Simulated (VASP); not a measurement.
# C (R-3m): band edges, masses and strain, part 6 of 7

The runs below take C at its given cell and follow the band edges through several levels. The start is a cell from a database of measured crystal structures.

VASP 6.6.1, plane waves and PAW; the level of theory is named at each step.

So far. Step 17 (Bands of the strained cell): On this path the gap is direct, 0.13 eV, with the valence top between L and I and the conduction bottom between L and I.

The database entry behind the starting cell is an old determination (1942), so it need not match the best structure at ambient conditions.

## Step 19: Bands of the strained cell

Level of this step: PBEsol; plane waves and PAW (C) (VASP).

INCAR

```
SYSTEM = C
PREC = Accurate
ENCUT = 520
EDIFF = 1E-06
NELM = 100
ISMEAR = 0
SIGMA = 0.02
LREAL = .FALSE.
ALGO = Normal
GGA = PS
NBANDS = 16
LORBIT = 11
LWAVE = .FALSE.
LCHARG = .FALSE.
KPAR = 4
ISIF = 2
```

POSCAR

```
C
1.0
    1.2280288660      0.7090027960      3.3302759450
   -1.2280288660      0.7090027960      3.3302759450
    0.0000000000     -1.4180055920      3.3302759450
C
2
Direct
    0.8333786710      0.8333786710      0.8333786710
    0.1666213290      0.1666213290      0.1666213290
```

KPOINTS

```
Automatic mesh
0
Gamma
14 14 14
0 0 0
```

KPOINTS_OPT

```
Line mode
16
Line-mode
Reciprocal
  0.00000000   0.00000000   0.00000000 GAMMA
  0.50000000   0.00000000   0.00000000 L

  0.50000000   0.00000000   0.00000000 L
  0.50000000   0.19688317  -0.19688317 B1

  0.80311683   0.50000000   0.19688317 B
  0.50000000   0.50000000   0.50000000 Z

  0.50000000   0.50000000   0.50000000 Z
  0.00000000   0.00000000   0.00000000 GAMMA

  0.00000000   0.00000000   0.00000000 GAMMA
  0.34844158   0.00000000  -0.34844158 X

  0.65155842   0.34844158   0.00000000 Q
  0.50000000   0.50000000   0.00000000 F

  0.50000000   0.50000000   0.00000000 F
  0.65155842   0.65155842   0.19688317 P1

  0.65155842   0.65155842   0.19688317 P1
  0.50000000   0.50000000   0.50000000 Z

  0.50000000   0.00000000   0.00000000 L
  0.80311683   0.34844158   0.34844158 P
```

PAW data sets: C (PBE family, release 64).

Run with:

```console
mpirun -np 4 vasp_std
```

The log of the run:

```text
[... set-up lines as in an earlier step ...]
 entering main loop
       N       E                     dE             d eps       ncg     rms          rms(c)
DAV:   1     0.557103153672E+01    0.55710E+01   -0.42017E+03  9400   0.458E+02
DAV:   2    -0.200142546564E+02   -0.25585E+02   -0.24596E+02 12496   0.111E+02
DAV:   3    -0.204834095959E+02   -0.46915E+00   -0.46882E+00 10480   0.117E+01
DAV:   4    -0.204843859891E+02   -0.97639E-03   -0.97638E-03 12016   0.678E-01
[...]
DAV:   9    -0.192807961729E+02    0.54086E-03   -0.10100E-03 11160   0.148E-01    0.435E-02
DAV:  10    -0.192808420860E+02   -0.45913E-04   -0.73332E-05 11368   0.468E-02    0.174E-02
DAV:  11    -0.192808426804E+02   -0.59445E-06   -0.18924E-06 11608   0.596E-03
   1 F= -.19280843E+02 E0= -.19280843E+02  d E =-.157172E-30
 Start KPOINTS_OPT (optional k-point list driver)
k-point batch [1-144\144]
       N       E                     dE             ncg
DAV:   1     0.420616346064E+03   -0.45295E+05     4672
DAV:   2    -0.320665999438E+04   -0.36273E+04     6336
DAV:   3    -0.327659875708E+04   -0.69939E+02     5064
DAV:   4    -0.327671469933E+04   -0.11594E+00     5896
DAV:   5    -0.327671494759E+04   -0.24826E-03     5088
DAV:   6    -0.327671494823E+04   -0.64316E-06     5056
```

It took 29 s on 4 MPI ranks of AMD EPYC 7R43, shared host; peak memory 0.77 GiB.

From OUTCAR (step 19):

```text
  Total        0.2720029      0.2720029      0.1702880      0.0000000     -0.0000000      0.0000000
  in kB       25.0493327     25.0493327     15.6821831      0.0000000     -0.0000000      0.0000000
  external PRESSURE =      21.9269495 kB  Pullay stress =       0.0000000 kB

 POSITION                                       TOTAL-FORCE (eV/Angst)
 -----------------------------------------------------------------------------------
      0.00000      0.00000      8.32614         0.000000      0.000000      0.000309
      0.00000      0.00000      1.66469         0.000000     -0.000000     -0.000309
 -----------------------------------------------------------------------------------
    total drift:                                0.000000      0.000000     -0.000000

  FREE ENERGIE OF THE ION-ELECTRON SYSTEM (eV)
  ---------------------------------------------------
  free  energy   TOTEN  =       -19.2808426804 eV

  energy  without entropy=      -19.2808426804  energy(sigma->0) =      -19.28084268

[... 2 parts as in an earlier step ...]

[... 1 further part left out ...]
[key lines of the parts left out:]
E-fermi :   4.6254
```

The run ends at a pressure of 2.19 GPa, with forces up to 3.1e-4 eV/Å.

## Step 20: Strained cell, atoms relaxed

Edit INCAR of step 19 so:

```diff
@@ -10,3 +10,3 @@
 GGA = PS
-NBANDS = 16
+NBANDS = 10
 LORBIT = 11
@@ -15,2 +15,5 @@
 KPAR = 4
+IBRION = 2
+NSW = 30
 ISIF = 2
+EDIFFG = -0.003
```

POSCAR

```
C
1.0
    1.2280288660      0.7090027960      3.3637460550
   -1.2280288660      0.7090027960      3.3637460550
    0.0000000000     -1.4180055920      3.3637460550
C
2
Direct
    0.8333786710      0.8333786710      0.8333786710
    0.1666213290      0.1666213290      0.1666213290
```

KPOINTS is that of step 19.

Run with:

```console
mpirun -np 4 vasp_std
```

The log of the run:

```text
[... set-up lines as in an earlier step ...]
 entering main loop
       N       E                     dE             d eps       ncg     rms          rms(c)
DAV:   1     0.555244969371E+01    0.55524E+01   -0.46179E+03  5928   0.728E+02
DAV:   2    -0.198958387384E+02   -0.25448E+02   -0.23832E+02  7848   0.134E+02
DAV:   3    -0.204879735886E+02   -0.59213E+00   -0.59074E+00  7104   0.180E+01
DAV:   4    -0.204902741340E+02   -0.23005E-02   -0.23002E-02  7022   0.132E+00
[...]
DAV:   9    -0.192824442839E+02    0.20580E-03   -0.51506E-04  6752   0.152E-01    0.598E-02
DAV:  10    -0.192824927600E+02   -0.48476E-04   -0.11854E-04  6378   0.781E-02    0.274E-02
DAV:  11    -0.192824919460E+02    0.81398E-06   -0.54034E-06  6994   0.142E-02
   1 F= -.19282492E+02 E0= -.19282492E+02  d E =-.192825E+02
[...]
reached required accuracy - stopping structural energy minimisation
```

Run time: 14 s. Hardware: 4 MPI ranks; peak memory 0.57 GiB.

Parts of OUTCAR (step 20):

```text
  Total        0.2746217      0.2746217      0.1359974      0.0000000      0.0000000     -0.0000000
  in kB       25.0388566     25.0388566     12.3996738      0.0000000      0.0000000     -0.0000000
  external PRESSURE =      20.8257957 kB  Pullay stress =       0.0000000 kB

 POSITION                                       TOTAL-FORCE (eV/Angst)
 -----------------------------------------------------------------------------------
      0.00000      0.00000      8.40982         0.000000     -0.000000     -0.001765
      0.00000      0.00000      1.68142         0.000000      0.000000      0.001765
 -----------------------------------------------------------------------------------
    total drift:                                0.000000      0.000000     -0.000000

  FREE ENERGIE OF THE ION-ELECTRON SYSTEM (eV)
  ---------------------------------------------------
  free  energy   TOTEN  =       -19.2824919460 eV

  energy  without entropy=      -19.2824919460  energy(sigma->0) =      -19.28249195

[... 2 parts as in an earlier step ...]

[... 2 further parts left out ...]
[key lines of the parts left out:]
E-fermi :   4.4408
```

(Continued.)

[Lines on the potential files, build, host, timing and source positions are cut from VASP's logs without a mark.]

[Logs are printed without paths, hosts, clocks, repeated set-up lines and the standing remarks that a program may print on its own settings, such as how far it seeks lower states.]

[Hosts, paths, dates, database ids (printed as entryN), source tags and the programs' standing remarks are cut or masked in the printed files.]

[In band tables of VASP the shares of atoms and orbitals are scaled to a sum of 1 inside the atoms' spheres.]

[Gaps and slopes under strain along one axis are those of the sampled path and mesh points; where strain splits equal valleys, another of them can be the edge.]
